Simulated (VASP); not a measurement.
# ZrS2 (P-3m1) in VASP: G0W0 quasiparticle levels with PBE

Aim: the G0W0 quasiparticle levels of ZrS2 with PBE.

Program: VASP 6.6.1. These are calculated values, not measurements. Logs are shortened: lines on timing, memory, paths and dates and some standing lists are left out, and cuts for length are marked.

## Step 1: The cell of the first run

The structure is trigonal, space group P-3m1 (No. 164). Conventional cell: a = 3.674 Å, b = 3.674 Å, c = 5.857 Å, α = 90.00°, β = 90.00°, γ = 120.00°. Zr (site symmetry -3m) has 6 S at 2.57 Å within 3.4 Å. Within 3.4 Å of S (site symmetry 3m) lie 3 Zr at 2.57 Å.

## Step 2: G0W0 quasiparticle levels, PBE

POSCAR

```
ZrS2
1.0
    3.6743990850      0.0000000000      0.0000000000
   -1.8371995425      3.1821229513      0.0000000000
    0.0000000000      0.0000000000      5.8568562742
Zr S
1 2
Direct
    0.0000000000      0.0000000000      0.0000000000
    0.3333333333      0.6666666667      0.2462324599
    0.6666666667      0.3333333333      0.7537675401
```

INCAR.step1

```
PREC     = Accurate       # precision mode
ENCUT    = 500            # plane-wave cutoff, eV
EDIFF    = 1E-8           # SCF threshold, eV
ISMEAR   = 0              # smearing method
SIGMA    = 0.01           # smearing width, eV
LREAL    = F              # projectors in reciprocal space
LASPH    = T              # aspherical terms in the spheres
NELM     = 80             # most SCF steps
ALGO     = Normal         # electronic algorithm
LWAVE    = T              # write WAVECAR
LCHARG   = F              # write CHGCAR
GGA      = PE             # functional
```

INCAR.step2

```
PREC     = Accurate       # precision mode
ENCUT    = 500            # plane-wave cutoff, eV
EDIFF    = 1E-8           # SCF threshold, eV
ISMEAR   = 0              # smearing method
SIGMA    = 0.01           # smearing width, eV
LREAL    = F              # projectors in reciprocal space
LASPH    = T              # aspherical terms in the spheres
NELM     = 1              # most SCF steps
ALGO     = Exact          # electronic algorithm
LWAVE    = T              # write WAVECAR
LCHARG   = F              # write CHGCAR
GGA      = PE             # functional
NBANDS   = 103            # bands
LOPTICS  = T              # frequency-dependent dielectric function
ISTART   = 1
```

INCAR.step3

```
PREC     = Accurate       # precision mode
ENCUT    = 500            # plane-wave cutoff, eV
EDIFF    = 1E-8           # SCF threshold, eV
ISMEAR   = 0              # smearing method
SIGMA    = 0.01           # smearing width, eV
LREAL    = F              # projectors in reciprocal space
LASPH    = T              # aspherical terms in the spheres
ALGO     = EVGW0          # electronic algorithm
LWAVE    = F              # write WAVECAR
LCHARG   = F              # write CHGCAR
GGA      = PE             # functional
NELMGW   = 1            
NBANDS   = 103            # bands
ENCUTGW  = 60             # cutoff of the response function
NOMEGA   = 48             # frequency points
PRECFOCK = Fast         
ISTART   = 1            
NBANDSGW = 20
```

KPOINTS

```
Automatic mesh
0
Gamma
  6 6 2
```

Potentials or basis: VASP PAW PBE potentials, release 64 (Zr_sv_GW, S_GW).

Run with:

```bash
> cat potpaw_PBE.64/Zr_sv_GW/POTCAR potpaw_PBE.64/S_GW/POTCAR > POTCAR
> cp INCAR.step1 INCAR
> mpirun -np 1 vasp_std > vasp.out
> cp INCAR.step2 INCAR
> mpirun -np 1 vasp_std > vasp.out
> cp INCAR.step3 INCAR
> mpirun -np 1 vasp_std > vasp.out
```

OUTCAR:

```text
PREC = Accurate
   ENCUT = 500
   EDIFF = 1E-8
   ISMEAR = 0
   LREAL = F
   LASPH = T
   GGA = PE
   NELMGW = 1
   ENCUTGW = 60
   PRECFOCK = Fast
   ISTART = 1

 ion  position               nearest neighbor table
   1  0.000  0.000  0.000-
   2  0.333  0.667  0.246-
   3  0.667  0.333  0.754-

  LATTYP: Found a hexagonal cell.
 ALAT       =     3.6743990850
 C/A-ratio  =     1.5939630233

  Lattice vectors:

 A1 = (   3.6743990850,   0.0000000000,   0.0000000000)
 A2 = (  -1.8371995425,   3.1821229513,   0.0000000000)
 A3 = (   0.0000000000,   0.0000000000,   5.8568562742)

Analysis of symmetry for initial positions (statically):
=====================================================================
 Subroutine PRICEL returns:
 Original cell was already a primitive cell.

 Routine SETGRP: Setting up the symmetry group for a
 hexagonal supercell.

 Subroutine GETGRP returns: Found 12 space group operations
 (whereof 12 operations were pure point group operations)
 out of a pool of 24 trial point group operations.

The static configuration has the point symmetry D_3d.

Analysis of symmetry for dynamics (positions and initial velocities):
=====================================================================
 Subroutine PRICEL returns:
 Original cell was already a primitive cell.

 Routine SETGRP: Setting up the symmetry group for a
 hexagonal supercell.

 Subroutine GETGRP returns: Found 12 space group operations
 (whereof 12 operations were pure point group operations)
 out of a pool of 24 trial point group operations.

The dynamic configuration has the point symmetry D_3d.

 Subroutine INISYM returns: Found 12 space group operations
 (whereof 12 operations are pure point group operations),
 and found     1 'primitive' translations

----------------------------------------------------------------------------------------

                                     Primitive cell

  volume of cell :      68.4806

  direct lattice vectors                    reciprocal lattice vectors
     3.674399085  0.000000000  0.000000000     0.272153344  0.157127807  0.000000000
    -1.837199543  3.182122951  0.000000000     0.000000000  0.314255613  0.000000000
     0.000000000  0.000000000  5.856856274     0.000000000  0.000000000  0.170740061

  length of vectors
     3.674399085  3.674399085  5.856856274     0.314255613  0.314255613  0.170740061

  position of ions in fractional coordinates (direct lattice)
     0.000000000  0.000000000  0.000000000
     0.333333333  0.666666667  0.246232460
     0.666666667  0.333333333  0.753767540

  ion indices of the primitive-cell ions
   primitive index   ion index
                 1           1
                 2           2
                 3           3

----------------------------------------------------------------------------------------

 KPOINTS: Automatic mesh

Automatic generation of k-mesh.
 Grid dimensions read from file:
 generate k-points for:    6    6    2

 Generating k-lattice:

  Cartesian coordinates                     Fractional coordinates (reciprocal lattice)
     0.045358891  0.026187968  0.000000000     0.166666667  0.000000000  0.000000000
     0.000000000  0.052375936  0.000000000     0.000000000  0.166666667  0.000000000
     0.000000000  0.000000000  0.085370031     0.000000000  0.000000000  0.500000000

  Length of vectors
     0.052375936  0.052375936  0.085370031

  Shift w.r.t. Gamma in fractional coordinates (k-lattice)
     0.000000000  0.000000000  0.000000000

 Subroutine IBZKPT returns following result:
 ===========================================

 Found     14 irreducible k-points:

 Following reciprocal coordinates:
            Coordinates               Weight
  0.000000  0.000000  0.000000      1.000000
  0.166667  0.000000  0.000000      6.000000
  0.333333  0.000000  0.000000      6.000000
  0.500000  0.000000  0.000000      3.000000
  0.166667  0.166667  0.000000      6.000000
  0.333333  0.166667  0.000000     12.000000
  0.333333  0.333333  0.000000      2.000000
  0.000000  0.000000  0.500000      1.000000
  0.166667  0.000000  0.500000      6.000000
  0.333333  0.000000  0.500000      6.000000
  0.500000  0.000000  0.500000      3.000000
  0.166667  0.166667  0.500000      6.000000
  0.333333  0.166667  0.500000     12.000000
  0.333333  0.333333  0.500000      2.000000
   k-points           NKPTS =     14   k-points in BZ     NKDIM =     72   number of bands    NBANDS=    103
   number of dos      NEDOS =    301   number of ions     NIONS =      3
   total plane-waves  NPLWV =  37632
   dimension x,y,z NGX =    28 NGY =   28 NGZ =   48
   dimension x,y,z NGXF=    56 NGYF=   56 NGZF=   96
   ions per type =               1   2
   NGX,Y,Z   is equivalent  to a cutoff of  12.67, 12.67, 13.62 a.u.
   NGXF,Y,Z  is equivalent  to a cutoff of  25.34, 25.34, 27.25 a.u.
 SYSTEM =  unknown system
   PREC   = accura    normal or accurate (medium, high low for compatibility)
   ISTART =      1    job   : 0-new  1-cont  2-samecut
   ICHARG =      0    charge: 1-file 2-atom 10-const
   ISPIN  =      1    spin polarized calculation?
   LNONCOLLINEAR =      F non collinear calculations
   LSORBIT =      F    spin-orbit coupling
   LASPH  =      T    aspherical Exc in radial PAW
   ENCUT  =  500.0 eV  36.75 Ry    6.06 a.u.   6.70  6.70 10.68*2*pi/ulx,y,z
   NELM   =     60;   NELMIN=  2; NELMDL=  0     # of ELM steps
   EDIFF  = 0.1E-07   stopping-criterion for ELM
   LREAL  =      F    real-space projection
   EDIFFG = 0.1E-06   stopping-criterion for IOM
   NSW    =      0    number of steps for IOM
   IBRION =     -1    ionic relax: 0-MD 1-quasi-New 2-CG
   NFREE  =      0    steps in history (QN), initial steepest desc. (CG)
   ISIF   =      0    stress and relaxation
   ISYM   =      3    0-nonsym 1-usesym 2-fastsym
   POTIM  = 0.5000    time-step for ionic-motion
   TEBEG  =    0.0;   TEEND  =   0.0 temperature during run
   PSTRESS=    0.0 pullay stress
   NELECT =      24.0000    total number of electrons
   NUPDOWN=      -1.0000    fix difference up-down
   EMIN   =  10.00;   EMAX   =-10.00  energy-range for DOS
   EFERMI =   0.00;   METHOD = LEGACY
   ISMEAR =     0;   SIGMA  =   0.01  broadening in eV -4-tet -1-fermi 0-gaus
   EFERMI_NEDOS =   21; number of points for ismear=-14 and -15
   IALGO  =     38    algorithm
   IMIX   =      4    mixing-type and parameters
     AMIX     =   0.40;   BMIX     =  1.00
     AMIX_MAG =   1.60;   BMIX_MAG =  1.00
  volume/ion in A,a.u.               =      22.83       154.04
  Fermi-wavevector in a.u.,A,eV,Ry     =   1.154222  2.181163 18.126064  1.332228
  Thomas-Fermi vector in A             =   2.290860
   LORBIT       =      0    0 simple, 1 ext, 2 COOP (PROOUT), +10 PAW based schemes
   GGA     = PE    functional components
   LHFCALC =     T    Hartree Fock is set to
   PRECFOCK=fast      Normal, Fast or Accurate (Low or Medium for compatibility)
   ENCUT4O =  -1.0   cutoff for four orbital integrals eV
   NKREDX  =     1    reduce k-point grid by
   NKREDY  =     1    reduce k-point grid by
   NKREDZ  =     1    reduce k-point grid by
   AEXX    =    1.0000 exact exchange contribution
   HFSCREEN=    0.0000 screening length (either q_TF or 0.3 A-1)
   HFSCREENC=   0.0000 screening length for correlation (either q_TF or 0.3 A-1)
   ENCUTFOCK=  -1.0 apply spherical cutoff to Coloumb kernel
   IVDW    =     0    specifies the selected vdW correction
   LEPSILON=     F    determine dielectric tensor
   LRPA    =     F    only Hartree local field effects (RPA)
   LRPAFORCE           =     F    calculate RPA forces
   ENCUTGW             =  60.0    cutoff for response function in eV
   ENCUTGWSOFT         =  48.0    soft cutoff for Coulomb kernel in GW response function in eV
   ENCUTLF             =  -1.0    cutoff for local field effects
   NELMGW              =     1    number of iterations in solving QP/BSE equation
   NELMHF              =     1    number of iterations in the inner HF iteration
   NKREDLFX            =     1    NKREDLFY  =   1   NKREDLFZ  =   1
 non-spin polarized calculation
 Gauss-broadening in eV      SIGMA  =   0.01
  energy-cutoff  :      500.00
  volume of cell :       68.48
 maximum number of plane-waves:      1785
 NGX is ok and might be reduce to    28
  NGX = 16; NGY = 16; NGZ = 28
   NGX = 13   NGY = 13   NGZ = 21
 maximum number of plane-waves:        80
 NGX is ok and might be reduce to    10

 QP shifts <psi_nk| G(iteration)W_0 |psi_nk>: iteration 1
 for sc-GW calculations column KS-energies equals QP-energies in previous step
 and V_xc(KS)=  KS-energies - (<T + V_ion + V_H > + <T+V_H+V_ion>^1  + <V_x>^1)

 k-point   1 :       0.0000    0.0000    0.0000
  band No.  KS-energies  QP-energies   sigma(KS)   V_xc(KS)     V^pw_x(r,r')   Z            occupation Imag(sigma)

      1     -44.4355     -45.8715     -23.0189     -20.6816     -34.2679       0.6144       2.0000       1.5541
      2     -22.5069     -23.3381     -20.5494     -19.3170     -27.5480       0.6745       2.0000       0.9674
      3     -22.3525     -23.1964     -20.7305     -19.4963     -27.5967       0.6837       2.0000       0.8247
      4     -22.3525     -23.1964     -20.7305     -19.4963     -27.5967       0.6837       2.0000       0.8247
      5      -8.1376      -8.3707     -13.5534     -13.2036     -21.2370       0.6663       2.0000       1.6702
      6      -6.6354      -6.8435     -14.3870     -14.0782     -21.4794       0.6738       2.0000       1.3231
[... 12 lines left out ...]
     19      10.4303      10.8578      -9.1757      -9.7132      -4.8723       0.7952       0.0000      -0.3045
     20      14.0496      14.7842      -9.4130     -10.3465      -4.7514       0.7869       0.0000      -0.4348

 k-point   2 :       0.1667    0.0000    0.0000
  band No.  KS-energies  QP-energies   sigma(KS)   V_xc(KS)     V^pw_x(r,r')   Z            occupation Imag(sigma)

      1     -44.4304     -45.8686     -23.0198     -20.6852     -34.2685       0.6160       2.0000       1.5556
      2     -22.4926     -23.3304     -20.5731     -19.3342     -27.5521       0.6763       2.0000       0.9422
      3     -22.4180     -23.2584     -20.6555     -19.4221     -27.5889       0.6814       2.0000       0.8806
      4     -22.3665     -23.2117     -20.7192     -19.4817     -27.5966       0.6829       2.0000       0.8322
      5      -7.8644      -8.1027     -13.7087     -13.3515     -21.2584       0.6671       2.0000       1.5946
      6      -6.7090      -6.9036     -14.3601     -14.0704     -21.4982       0.6717       2.0000       1.3348
[... 12 lines left out ...]
     19      11.9733      12.6375     -10.1008     -10.9478      -5.5394       0.7842       0.0000      -0.4346
     20      13.8392      14.5225      -9.5640     -10.4336      -4.7770       0.7857       0.0000      -0.5103
[... 246 lines left out ...]
      3     -22.4512     -23.3018     -20.6397     -19.3859     -27.5669       0.6784       2.0000       0.8744
      4     -22.4416     -23.2920     -20.6498     -19.4003     -27.5877       0.6806       2.0000       0.8775
      5      -7.0811      -7.2539     -14.1594     -13.8996     -21.4808       0.6650       2.0000       1.4151
      6      -6.7391      -6.9426     -14.4122     -14.1095     -21.4984       0.6723       2.0000       1.3174
[... 12 lines left out ...]
     19      12.5651      13.2454      -9.7932     -10.6558      -5.1923       0.7887       0.0000      -0.4308
     20      13.7530      14.4047      -9.6106     -10.4430      -4.8341       0.7830       0.0000      -0.5125

 k-point  14 :       0.3333    0.3333    0.5000
  band No.  KS-energies  QP-energies   sigma(KS)   V_xc(KS)     V^pw_x(r,r')   Z            occupation Imag(sigma)

      1     -44.4138     -45.8659     -23.0215     -20.7001     -34.2706       0.6255       2.0000       1.5620
      2     -22.5294     -23.3739     -20.5444     -19.3037     -27.5806       0.6807       2.0000       0.9677
      3     -22.5294     -23.3739     -20.5444     -19.3037     -27.5806       0.6807       2.0000       0.9677
      4     -22.4427     -23.3019     -20.6582     -19.3954     -27.5676       0.6804       2.0000       0.8529
      5      -6.8429      -7.0239     -14.3333     -14.0623     -21.5160       0.6680       2.0000       1.3515
      6      -6.8429      -7.0239     -14.3333     -14.0623     -21.5160       0.6680       2.0000       1.3515
[... 12 lines left out ...]
     19      13.1947      13.8987     -10.3195     -11.2204      -5.3225       0.7814       0.0000      -0.5554
     20      13.1947      13.8987     -10.3195     -11.2204      -5.3225       0.7814       0.0000      -0.5554
```

Run time: 17 min. Hardware: 1 thread of Intel Xeon Platinum 8259CL at 2.50GHz (Skylake/Cascade Lake), shared host; peak memory 1.2 GiB.

Results:

* Quasiparticle gap: 1.77 eV
* Least direct quasiparticle gap: 2.55 eV
* Band gap of the starting levels on the mesh: 0.88 eV
* Least direct gap of the starting levels on the mesh: 1.49 eV

Caveat: the k points lie up to 0.54 Å⁻¹ apart; screening cutoff and mesh are small and nothing is extrapolated, so the quasiparticle values aren't converged.

Refining the calculation:

There is a warning in the output of the VASP run above:

```
Automatic setting of frequency mesh for GW failed. Frequency mesh
properly not suitable for determining QP energies. Consider
increasing number of kpoints.
```

The frequency grid, with NOMEGA = 48 and OMEGAMAX left to VASP, is too coarse for a Kohn–Sham gap of 0.88 eV. By default VASP stretches the grid to reach the deepest valence level, and Zr_sv_GW holds deep semicore states, so few points are left for the transitions near the gap. The warning speaks of k-points, but it appears when OMEGAMAX/NOMEGA is more than about half the Kohn–Sham gap, and a denser frequency grid ends it on the same k mesh.

So the calculation was run again with these lines in the INCAR, and nothing else changed:

```
NOMEGA = 96
OMEGAMAX = 30
```

The warning no longer appears. A third run, with NOMEGA = 192, tests whether that is enough.

|  | first run | second run | third run |
| --- | --- | --- | --- |
| quasiparticle gap (eV) | 1.77 | 1.64 | 1.61 |
| least direct quasiparticle gap (eV) | 2.55 | 2.41 | 2.38 |

The coarse grid made the gap 0.13 eV wider than the second run's. Refining further moves it by only 0.03 eV, so about 1.61 eV is the value to keep from these settings. The k mesh, the bands and the response cutoff are unchanged, so this says nothing about their convergence.

All runs used VASP 6.6.1, the later ones in a build with local bug fixes that don't change this comparison. The second took 16 min on one core of an Intel Xeon Platinum 8375C, on a shared host.
